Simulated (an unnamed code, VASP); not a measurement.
**SnSe2 in two plane-wave programs**

One calculation is typed for both programs; each brings its own data sets. How far apart do they land? The cell is taken from a series of runs on this material, whose earlier steps may have relaxed, scaled, displaced or heated it; both programs get it as it stands.

Calculated with the unnamed code; plane waves, with VASP 6.6.1 beside it; PBE.

## (1) The starting structure

The cell holds 3 atoms: 1 Sn and 2 Se. Its edges and angles: a = 3.868 Å, b = 3.956 Å, c = 29.927 Å, α = 90.0°, β = 90.0°, γ = 119.3°. Vacuum lies along c.

Coordinates:

```xyz
3
Lattice="3.8683 0.0000 0.0000 -1.9342 3.4506 0.0000 0.0000 0.0000 29.9272" Properties=species:S:1:pos:R:3
Sn    0.0000    0.0000   10.0000
Se    0.0000    2.3006   11.5764
Se    1.9342    1.1500    8.4236
```

## (2) VASP: zone-centre phonons, PBE, pair 1

Second derivatives magnify differences that forces hide, and they need a tight electronic threshold.

Lines of VASP's logs that name or quote its potential files are left out.

File INCAR:

```
SYSTEM = SnSe2
PREC = Accurate
ENCUT = 500
EDIFF = 1E-08
NELM = 120
ISMEAR = 0
SIGMA = 0.01
LREAL = .FALSE.
ALGO = Normal
GGA = PE
NBANDS = 19
LORBIT = 11
LWAVE = .FALSE.
LCHARG = .FALSE.
ISIF = 2
LDIPOL = .TRUE.
IDIPOL = 3
DIPOL = 0.5 0.5 0.334
LVHAR = .TRUE.
IBRION = 8
LASPH = .TRUE.
GGA_COMPAT = .FALSE.
EFERMI = MIDGAP
NELMDL = -8
KPAR = 2
```

File POSCAR:

```
SnSe2
1.0
    3.8683279779      0.0000000000      0.0000000000
   -1.9341639889      3.4505724080      0.0000000000
    0.0000000000      0.0000000000     29.9272000000
Sn Se
1 2
Direct
    0.0000000000      0.0000000000      0.3341441899
    0.3333647632      0.6667295263      0.3868187161
    0.6666352368      0.3332704737      0.2814696637
```

File KPOINTS:

```
Automatic mesh
0
Gamma
9 9 1
0 0 0
```

The projector-augmented-wave data sets are Sn_d and Se (PBE family, release 64).

On the command line:

```bash
mpirun -np 2 vasp_std
```

Numbers of over 12 decimals in the logs are rounded to 6 here.

Log:

```text
[banner, memory and clock lines left out]
running    2 mpi-ranks, on    1 nodes
 distrk:  each k-point on    1 cores,    2 groups
 distr:  one band on    1 cores,    1 groups

 POSCAR found type information on POSCAR SnSe
 POSCAR found :  2 types and       3 ions
 LDA part: xc-table for (Slater+PW92), standard interpolation
 POSCAR, INCAR and KPOINTS ok, starting setup
 FFT: planning ... GRIDC
 FFT: planning ... GRID_SOFT
 FFT: planning ... GRID
 WAVECAR not read
 entering main loop
       N       E                     dE             d eps       ncg     rms          rms(c)
DAV:   1     0.173783058492E+03    0.17378E+03   -0.10211E+04  1150   0.984E+02
DAV:   2     0.904371848229E+01   -0.16474E+03   -0.16084E+03  1280   0.213E+02
DAV:   3    -0.115277521419E+02   -0.20571E+02   -0.20507E+02  1196   0.855E+01
DAV:   4    -0.121208324561E+02   -0.59308E+00   -0.59207E+00  1346   0.178E+01
DAV:   5    -0.121323915419E+02   -0.11559E-01   -0.11558E-01  1391   0.257E+00
DAV:   6    -0.121326050986E+02   -0.21356E-03   -0.21355E-03  1325   0.289E-01
DAV:   7    -0.121326176097E+02   -0.12511E-04   -0.12511E-04  1459   0.527E-02
DAV:   8    -0.121326176905E+02   -0.80785E-07   -0.80548E-07  1355   0.477E-03    0.455E+00
DAV:   9    -0.118594213689E+02    0.27320E+00   -0.63412E-01  1449   0.785E+00    0.295E+00
DAV:  10    -0.118464362375E+02    0.12985E-01   -0.22229E-01  1076   0.300E+00    0.547E-01
DAV:  11    -0.118430158455E+02    0.34204E-02   -0.24847E-02  1185   0.154E+00    0.279E-01
DAV:  12    -0.118434709654E+02   -0.45512E-03   -0.24251E-03  1106   0.326E-01    0.623E-02
DAV:  13    -0.118434872643E+02   -0.16299E-04   -0.12867E-04  1459   0.104E-01    0.305E-02
DAV:  14    -0.118435271844E+02   -0.39920E-04   -0.79411E-05  1103   0.464E-02    0.828E-03
[...]
DAV:  21    -0.118436808942E+02   -0.21899E-05   -0.24019E-08  1066   0.994E-04    0.233E-04
DAV:  22    -0.118436826669E+02   -0.17727E-05   -0.48742E-08  1014   0.576E-04    0.289E-04
DAV:  23    -0.118436831320E+02   -0.46512E-06   -0.14443E-09  1079   0.265E-04    0.177E-04
DAV:  24    -0.118436837158E+02   -0.58377E-06   -0.55946E-09   924   0.227E-04    0.911E-05
DAV:  25    -0.118436838657E+02   -0.14990E-06    0.83455E-10  1070   0.111E-04    0.527E-05
DAV:  26    -0.118436839575E+02   -0.91778E-07    0.11087E-09   943   0.796E-05    0.309E-05
DAV:  27    -0.118436839761E+02   -0.18660E-07    0.18249E-09   988   0.407E-05    0.930E-06
DAV:  28    -0.118436839793E+02   -0.31337E-08    0.18887E-09   878   0.323E-05
   1 F= -.11843684E+02 E0= -.11843684E+02  d E =0.000000E+00
 Linear response reoptimize wavefunctions to high precision
DAV:   1    -0.118436839822E+02   -0.29263E-08    0.19045E-09   997   0.183E-05
DAV:   2    -0.118436839822E+02   -0.54570E-11    0.19019E-09   688   0.787E-06
DAV:   3    -0.118436839821E+02    0.52751E-10    0.19084E-09   679   0.462E-06
 Linear response DOF=           6
 Linear response progress:
  Degree of freedom:   1/  6
       N       E                     dE             d eps       ncg     rms          rms(c)
RMM:   1    -0.209151022044E+00   -0.20915E+00    0.70145E-01  1144   0.128E+01
RMM:   2    -0.214308431973E+00   -0.51574E-02   -0.14347E-02  1705   0.878E-01    0.746E-02
RMM:   3    -0.214164909537E+00    0.14352E-03   -0.12616E-03  1840   0.241E-01    0.394E-02
RMM:   4    -0.213907127243E+00    0.25778E-03   -0.12771E-04  1904   0.806E-02    0.201E-02
RMM:   5    -0.213766691096E+00    0.14044E-03   -0.23638E-05  1836   0.347E-02    0.536E-03
RMM:   6    -0.213762425925E+00    0.42652E-05   -0.29579E-06  2034   0.130E-02    0.242E-03
RMM:   7    -0.213772306569E+00   -0.98806E-05   -0.46169E-07  1966   0.498E-03    0.549E-04
RMM:   8    -0.213771527692E+00    0.77888E-06   -0.85039E-08  2039   0.197E-03    0.269E-04
RMM:   9    -0.213773189766E+00   -0.16621E-05   -0.20324E-07  1983   0.864E-04    0.281E-05
RMM:  10    -0.213773467611E+00   -0.27784E-06   -0.12331E-07  2131   0.380E-04    0.234E-05
RMM:  11    -0.213773581955E+00   -0.11434E-06   -0.63350E-08  2080   0.183E-04    0.120E-05
RMM:  12    -0.213773623897E+00   -0.41942E-07   -0.52237E-08  2114   0.959E-05    0.336E-06
RMM:  13    -0.213773624107E+00   -0.21011E-09   -0.36427E-08  2093   0.524E-05    0.308E-06
 first order change of Fermi-energy   0.19248E-03
 force on displaced ion       1 direction 1 :  -4.813   0.000   0.000
 Linear response progress:
  Degree of freedom:   2/  6
       N       E                     dE             d eps       ncg     rms          rms(c)
RMM:   1    -0.209481008289E+00   -0.20948E+00    0.68526E-01  1144   0.128E+01
RMM:   2    -0.214718512107E+00   -0.52375E-02   -0.14157E-02  1705   0.868E-01    0.743E-02
RMM:   3    -0.214569281435E+00    0.14923E-03   -0.12301E-03  1866   0.239E-01    0.392E-02
RMM:   4    -0.214314364774E+00    0.25492E-03   -0.12715E-04  1900   0.800E-02    0.202E-02
RMM:   5    -0.214177288249E+00    0.13708E-03   -0.23719E-05  1889   0.350E-02    0.602E-03
RMM:   6    -0.214168303567E+00    0.89847E-05   -0.32749E-06  2065   0.134E-02    0.324E-03
RMM:   7    -0.214174215852E+00   -0.59123E-05   -0.45535E-07  2001   0.520E-03    0.531E-04
RMM:   8    -0.214177215252E+00   -0.29994E-05   -0.10069E-07  2043   0.211E-03    0.227E-04
RMM:   9    -0.214177900043E+00   -0.68479E-06    0.87457E-08  2090   0.901E-04    0.429E-05
[...]
RMM:   9    -0.227993789858E+00   -0.48813E-04   -0.23973E-06  1866   0.880E-03    0.187E-03
RMM:  10    -0.228008257618E+00   -0.14468E-04   -0.32393E-07  1944   0.495E-03    0.840E-04
RMM:  11    -0.228019916741E+00   -0.11659E-04    0.69015E-06  1938   0.363E-03    0.515E-04
RMM:  12    -0.228023854142E+00   -0.39374E-05   -0.10399E-05  2008   0.201E-03    0.219E-04
RMM:  13    -0.228024727250E+00   -0.87311E-06   -0.33720E-06  2003   0.111E-03    0.143E-04
RMM:  14    -0.228021587239E+00    0.31400E-05   -0.27797E-06  1958   0.771E-04    0.600E-05
RMM:  15    -0.228020024002E+00    0.15632E-05    0.50964E-08  2015   0.381E-04    0.776E-05
RMM:  16    -0.228018843471E+00    0.11805E-05   -0.30454E-08  2027   0.227E-04    0.196E-05
RMM:  17    -0.228017941395E+00    0.90208E-06    0.11986E-07  1979   0.123E-04    0.151E-05
RMM:  18    -0.228017800192E+00    0.14120E-06    0.50245E-08  2089   0.517E-05    0.666E-06
RMM:  19    -0.228017717541E+00    0.82651E-07    0.44491E-09  1846   0.329E-05    0.306E-06
RMM:  20    -0.228017721594E+00   -0.40528E-08   -0.49801E-08  2004   0.141E-05    0.187E-06
 first order change of Fermi-energy   0.23822E+00
 force on displaced ion       1 direction 3 :   0.000   0.627  -9.070
 Linear response progress:
  Degree of freedom:   4/  6
       N       E                     dE             d eps       ncg     rms          rms(c)
RMM:   1    -0.793008455791E-01   -0.79301E-01    0.66790E-02  3584   0.139E+00
RMM:   2    -0.789201936525E-01    0.38065E-03   -0.24219E-03  2635   0.263E-01    0.859E-02
RMM:   3    -0.791339589051E-01   -0.21377E-03   -0.17806E-04  2944   0.782E-02    0.456E-02
RMM:   4    -0.794410705397E-01   -0.30711E-03   -0.58756E-05  3026   0.462E-02    0.730E-03
RMM:   5    -0.794619134684E-01   -0.20843E-04   -0.46832E-06  3184   0.142E-02    0.345E-03
RMM:   6    -0.794551451036E-01    0.67684E-05   -0.45050E-07  3182   0.401E-03    0.120E-03
RMM:   7    -0.794603706340E-01   -0.52255E-05   -0.89304E-08  3225   0.149E-03    0.395E-04
RMM:   8    -0.794618447762E-01   -0.14741E-05    0.12633E-07  3225   0.520E-04    0.744E-05
RMM:   9    -0.794618105443E-01    0.34232E-07    0.20127E-07  3382   0.185E-04    0.170E-05
RMM:  10    -0.794617515958E-01    0.58948E-07   -0.15642E-08  3446   0.640E-05    0.708E-06
RMM:  11    -0.794618014910E-01   -0.49895E-07    0.16052E-08  3242   0.259E-05    0.305E-06
RMM:  12    -0.794618006120E-01    0.87904E-09    0.34060E-08  3520   0.107E-05    0.938E-07
 first order change of Fermi-energy   0.30328E-04
 force on displaced ion       2 direction 1 :  -2.794  -0.002   0.001
 Linear response progress:
  Degree of freedom:   5/  6
       N       E                     dE             d eps       ncg     rms          rms(c)
RMM:   1    -0.799619024245E-01   -0.79962E-01    0.67364E-02  2193   0.139E+00
RMM:   2    -0.795117212959E-01    0.45018E-03   -0.24178E-03  1620   0.254E-01    0.854E-02
RMM:   3    -0.797093841829E-01   -0.19766E-03   -0.17513E-04  1790   0.758E-02    0.455E-02
RMM:   4    -0.800101099507E-01   -0.30073E-03   -0.62210E-05  1842   0.473E-02    0.735E-03
RMM:   5    -0.800259741256E-01   -0.15864E-04   -0.53264E-06  1961   0.151E-02    0.352E-03
RMM:   6    -0.800199938184E-01    0.59803E-05   -0.51247E-07  1938   0.417E-03    0.133E-03
RMM:   7    -0.800239640296E-01   -0.39702E-05   -0.43634E-08  1973   0.153E-03    0.493E-04
RMM:   8    -0.800265589615E-01   -0.25949E-05   -0.14334E-08  1943   0.569E-04    0.160E-04
RMM:   9    -0.800269759121E-01   -0.41695E-06    0.30668E-08  1974   0.219E-04    0.394E-05
RMM:  10    -0.800267741096E-01    0.20180E-06   -0.92650E-09  2039   0.975E-05    0.109E-05
RMM:  11    -0.800268181968E-01   -0.44087E-07   -0.13070E-07  2084   0.382E-05    0.910E-06
RMM:  12    -0.800268530349E-01   -0.34838E-07    0.60745E-08  1984   0.249E-05    0.290E-06
RMM:  13    -0.800268494183E-01    0.36167E-08    0.72658E-08  2073   0.130E-05    0.232E-06
 first order change of Fermi-energy  -0.48260E-01
 force on displaced ion       2 direction 2 :  -0.000  -2.522   0.217
 Linear response progress:
  Degree of freedom:   6/  6
       N       E                     dE             d eps       ncg     rms          rms(c)
RMM:   1    -0.128807073646E+00   -0.12881E+00   -0.20639E-02  2283   0.164E+00
RMM:   2    -0.107111003675E+00    0.21696E-01   -0.95930E-03  1891   0.500E-01    0.147E-01
RMM:   3    -0.105368662787E+00    0.17423E-02   -0.29199E-03  1728   0.217E-01    0.857E-02
[... 3 lines left out ...]
RMM:   7    -0.105365778318E+00   -0.90901E-04   -0.37882E-06  1937   0.810E-03    0.201E-03
RMM:   8    -0.105401780438E+00   -0.36002E-04   -0.12215E-06  1764   0.379E-03    0.988E-04
RMM:   9    -0.105443292302E+00   -0.41512E-04   -0.17824E-06  1866   0.334E-03    0.577E-04
RMM:  10    -0.105463351260E+00   -0.20059E-04   -0.14270E-06  1788   0.248E-03    0.315E-04
RMM:  11    -0.105466102369E+00   -0.27511E-05   -0.59730E-08  2056   0.865E-04    0.196E-04
RMM:  12    -0.105468534251E+00   -0.24319E-05    0.35288E-07  1782   0.114E-03    0.985E-05
RMM:  13    -0.105467316889E+00    0.12174E-05    0.72774E-07  1979   0.388E-04    0.596E-05
RMM:  14    -0.105465746858E+00    0.15700E-05   -0.27904E-07  1882   0.394E-04    0.287E-05
RMM:  15    -0.105465151786E+00    0.59507E-06   -0.23247E-07  1945   0.146E-04    0.203E-05
RMM:  16    -0.105464375772E+00    0.77601E-06    0.12139E-07  1908   0.959E-05    0.896E-06
RMM:  17    -0.105464287277E+00    0.88495E-07   -0.87507E-08  2064   0.313E-05    0.512E-06
RMM:  18    -0.105464096093E+00    0.19118E-06   -0.73713E-09  1874   0.380E-05    0.231E-06
RMM:  19    -0.105464134187E+00   -0.38094E-07    0.13659E-08  1999   0.125E-05    0.147E-06
RMM:  20    -0.105464207570E+00   -0.73383E-07    0.90705E-09  1775   0.121E-05    0.101E-06
RMM:  21    -0.105464286209E+00   -0.78639E-07   -0.12979E-08  1804   0.826E-06    0.818E-07
RMM:  22    -0.105464348234E+00   -0.62025E-07   -0.92799E-09  1722   0.610E-06    0.489E-07
RMM:  23    -0.105464399001E+00   -0.50767E-07   -0.15900E-08  1720   0.626E-06    0.340E-07
RMM:  24    -0.105464405014E+00   -0.60132E-08   -0.62498E-09  1237   0.441E-06    0.126E-07
 first order change of Fermi-energy   0.38947E+00
 force on displaced ion       2 direction 3 :   0.000   0.208  -9.111
 Linear response finished
```

From OUTCAR (step 2):

```text
ion  position               nearest neighbor table
   1  0.000  0.000  0.334-   3 2.75   2 2.75   3 2.75   2 2.75   3 2.79   2 2.79
   2  0.333  0.667  0.387-   1 2.75   1 2.75   1 2.79
   3  0.667  0.333  0.281-   1 2.75   1 2.75   1 2.79

  LATTYP: Found a base centered orthorhombic cell.
 ALAT       =     3.8683279779
 B/A-ratio  =     1.7840123318
 C/A-ratio  =     7.7364691337

 Subroutine GETGRP returns: Found  4 space group operations
 (whereof  2 operations were pure point group operations)

The static configuration has the point symmetry C_1h.
 The point group associated with its full space group is C_2h.

 Found     25 irreducible k-points:

   k-points           NKPTS =     25   k-points in BZ     NKDIM =     25   number of bands    NBANDS=     19

   dimension x,y,z NGX =    28 NGY =   30 NGZ =  224
   dimension x,y,z NGXF=    56 NGYF=   60 NGZF=  448

   ENCUT  =  500.0 eV  36.75 Ry    6.06 a.u.   7.05  7.21 54.56*2*pi/ulx,y,z

   NELECT =      26.0000    total number of electrons

 k-points in reciprocal lattice and weights: Automatic mesh
   0.00000000  0.00000000  0.00000000       0.012
   0.11111111  0.00000000  0.00000000       0.049
   0.22222222  0.00000000  0.00000000       0.049
   0.33333333  0.00000000  0.00000000       0.049
   0.44444444  0.00000000  0.00000000       0.049
   0.00000000  0.11111111  0.00000000       0.025
   0.11111111  0.11111111  0.00000000       0.049
   0.22222222  0.11111111  0.00000000       0.049
   0.33333333  0.11111111  0.00000000       0.049
[...]
0.00000000  0.44444444  0.00000000       0.025
   0.11111111  0.44444444  0.00000000       0.025

 dipolmoment           0.000000      0.000000      0.000000 electrons x Angstroem

 average (electrostatic) potential at core
       1-110.8786       2 -61.4862       3 -61.4862

  Total       -0.2851652     -1.3127760      0.0279737     -0.0000000     -0.0008788     -0.0000000
  in kB       -1.1437379     -5.2652707      0.1121967     -0.0000000     -0.0035246     -0.0000000
  external PRESSURE =      -2.0989373 kB  Pullay stress =       0.0000000 kB

  energy-cutoff  :      500.00
  volume of cell :      399.47
      direct lattice vectors                 reciprocal lattice vectors
     3.868327978  0.000000000  0.000000000     0.258509621  0.144903495  0.000000000
    -1.934163989  3.450572408  0.000000000     0.000000000  0.289806989  0.000000000
     0.000000000  0.000000000 29.927200000     0.000000000  0.000000000  0.033414419

 POSITION                                       TOTAL-FORCE (eV/Angst)
 -----------------------------------------------------------------------------------
      0.00000      0.00000     10.00000        -0.000000      0.000000      0.000000
      0.00000      2.30060     11.57640        -0.000000     -0.000286      0.012598
      1.93416      1.14997      8.42360         0.000000      0.000286     -0.012598
 -----------------------------------------------------------------------------------
    total drift:                                0.000001      0.000001      0.000004

 Eigenvectors and eigenvalues of the dynamical matrix
 ----------------------------------------------------

   1 f  =    7.094743 THz    44.577586 2PiTHz  236.655158 cm-1    29.341487 meV
             X         Y         Z           dx          dy          dz
      0.000000  0.000000 10.000000     0.000000    0.044543   -0.625405
      0.000000  2.300599 11.576401    -0.000000   -0.027410    0.550173
      1.934164  1.149974  8.423599    -0.000000   -0.027410    0.550173

   2 f  =    5.151249 THz    32.366252 2PiTHz  171.827170 cm-1    21.303844 meV
             X         Y         Z           dx          dy          dz
      0.000000  0.000000 10.000000     0.000000    0.000000    0.000000
      0.000000  2.300599 11.576401    -0.000000   -0.016537    0.706913
      1.934164  1.149974  8.423599     0.000000    0.016537   -0.706913

   3 f  =    4.170069 THz    26.201317 2PiTHz  139.098533 cm-1    17.246012 meV
             X         Y         Z           dx          dy          dz
      0.000000  0.000000 10.000000     0.754901    0.000000    0.000000
      0.000000  2.300599 11.576401    -0.463748   -0.000000   -0.000000
      1.934164  1.149974  8.423599    -0.463748   -0.000000   -0.000000

   4 f  =    3.766024 THz    23.662626 2PiTHz  125.621037 cm-1    15.575017 meV
             X         Y         Z           dx          dy          dz
      0.000000  0.000000 10.000000    -0.000000    0.752921    0.015747
      0.000000  2.300599 11.576401     0.000000   -0.463079   -0.044600
      1.934164  1.149974  8.423599     0.000000   -0.463079   -0.044600

   5 f  =    3.133329 THz    19.687289 2PiTHz  104.516616 cm-1    12.958403 meV
             X         Y         Z           dx          dy          dz
      0.000000  0.000000 10.000000     0.000000    0.000000    0.000000
      0.000000  2.300599 11.576401     0.707107    0.000000    0.000000
      1.934164  1.149974  8.423599    -0.707107   -0.000000   -0.000000

   6 f  =    3.073180 THz    19.309358 2PiTHz  102.510240 cm-1    12.709644 meV
             X         Y         Z           dx          dy          dz
      0.000000  0.000000 10.000000    -0.000000   -0.000000    0.000000
      0.000000  2.300599 11.576401     0.000000   -0.706913   -0.016537
      1.934164  1.149974  8.423599    -0.000000    0.706913    0.016537

   7 f/i=    0.004194 THz     0.026352 2PiTHz    0.139899 cm-1     0.017345 meV
             X         Y         Z           dx          dy          dz
      0.000000  0.000000 10.000000     0.655839    0.000000    0.000000
      0.000000  2.300599 11.576401     0.533795    0.000000    0.000000
      1.934164  1.149974  8.423599     0.533795    0.000000    0.000000

   8 f/i=    0.006028 THz     0.037877 2PiTHz    0.201084 cm-1     0.024931 meV
             X         Y         Z           dx          dy          dz
      0.000000  0.000000 10.000000     0.000000   -0.656282   -0.000022
      0.000000  2.300599 11.576401     0.000000   -0.533523   -0.000026
      1.934164  1.149974  8.423599     0.000000   -0.533523   -0.000026

   9 f/i=    1.293575 THz     8.127771 2PiTHz   43.149013 cm-1     5.349793 meV
             X         Y         Z           dx          dy          dz
      0.000000  0.000000 10.000000    -0.000000   -0.020493   -0.780141
      0.000000  2.300599 11.576401     0.000000    0.012642   -0.441950
      1.934164  1.149974  8.423599     0.000000    0.012642   -0.441950

 ELASTIC MODULI CONTR FROM IONIC RELAXATION (kBar)
 Direction    XX          YY          ZZ          XY          YZ          ZX
 --------------------------------------------------------------------------------
 XX         -58.1097    -58.5497   -115.5804     -0.0000      5.0231      0.0000
 YY         -58.5497    -59.0082   -116.3221     -0.0000      5.8656      0.0000
 ZZ        -115.5804   -116.3221   -231.0524     -0.0000      2.9734      0.0000
 XY          -0.0000     -0.0000     -0.0000     -0.5115      0.0000     -6.1419
 YZ           5.0231      5.8656      2.9734      0.0000    -42.7831     -0.0000
 ZX           0.0000      0.0000      0.0000     -6.1419     -0.0000    -73.7450
 --------------------------------------------------------------------------------

 vacuum level on the upper side and lower side of the slab         1.962         1.962
```

The gap is read on the k-mesh alone, so it is an upper bound where the band edges lie off the mesh. Energies printed during the response cycles are not total energies of the cell.

## Correction: the dipole correction in a response run

The input of VASP's phonon run in step 2 combines linear response (IBRION = 8) with the dipole correction (LDIPOL). VASP doesn't warn of that, but in this version the combination can spoil the modes that move atoms along the normal. The modes show it: a free slab can be moved in any direction at no cost, so three of them must be zero, yet only two lie within 10 cm⁻¹ of zero.

The rerun leaves the dipole correction out. Changes to INCAR:

```diff
-LDIPOL = .TRUE.
-IDIPOL = 3
-DIPOL = 0.5 0.5 0.334
-LVHAR = .TRUE.
-KPAR = 2
+KPAR = 8
```

KPAR shares the k points among the ranks. The runs side by side:

| run | LDIPOL |
| --- | --- |
| first run | on |
| rerun | off |
| finite displacements | on |

The modes in cm⁻¹, with imaginary ones negative and each column sorted, so that a row need not be the same vibration throughout:

| no. | first run | rerun | finite displacements |
| --- | --- | --- | --- |
| 1 | -43.1 | -0.2 | -0.1 |
| 2 | -0.2 | -0.1 | -0.1 |
| 3 | -0.1 | 0.0 | -0.1 |
| 4 | 102.5 | 102.5 | 102.4 |
| 5 | 104.5 | 104.5 | 104.5 |
| 6 | 125.6 | 125.6 | 125.8 |
| 7 | 139.1 | 139.1 | 139.2 |
| 8 | 171.8 | 171.7 | 171.6 |
| 9 | 236.7 | 241.8 | 242.0 |

Finite displacements (IBRION = 6) are an independent check, and do work with the dipole correction. Row by row, the rerun and that check differ by at most 0.3 cm⁻¹. Differences are taken before rounding. The first run was on 2 MPI ranks of AMD EPYC 7R13 (Zen 3), shared host. The new runs used another build of VASP 6.6.1, on 8 MPI ranks of AMD EPYC (Zen 4) in a virtual machine, shared host.

Row by row, the first run and the rerun differ most at no. 1 (-43.1 against -0.2 cm⁻¹) and no. 9 (236.7 against 241.8 cm⁻¹). These values supersede the first ones. Other numbers and conclusions above still rest on the first settings, and may be off too.

[end of part 1 of 2]

[Lines on the potential files, build, host, timing and source positions are cut from VASP's logs without a mark.]

[Logs are printed without paths, hosts, clocks, repeated set-up lines and the standing remarks that a program may print on its own settings, such as how far it seeks lower states.]

[Hosts, paths, dates, database ids (printed as entryN), source tags and the programs' standing remarks are cut or masked in the printed files.]

[VASP runs that did not converge can be left out without a line of their own.]
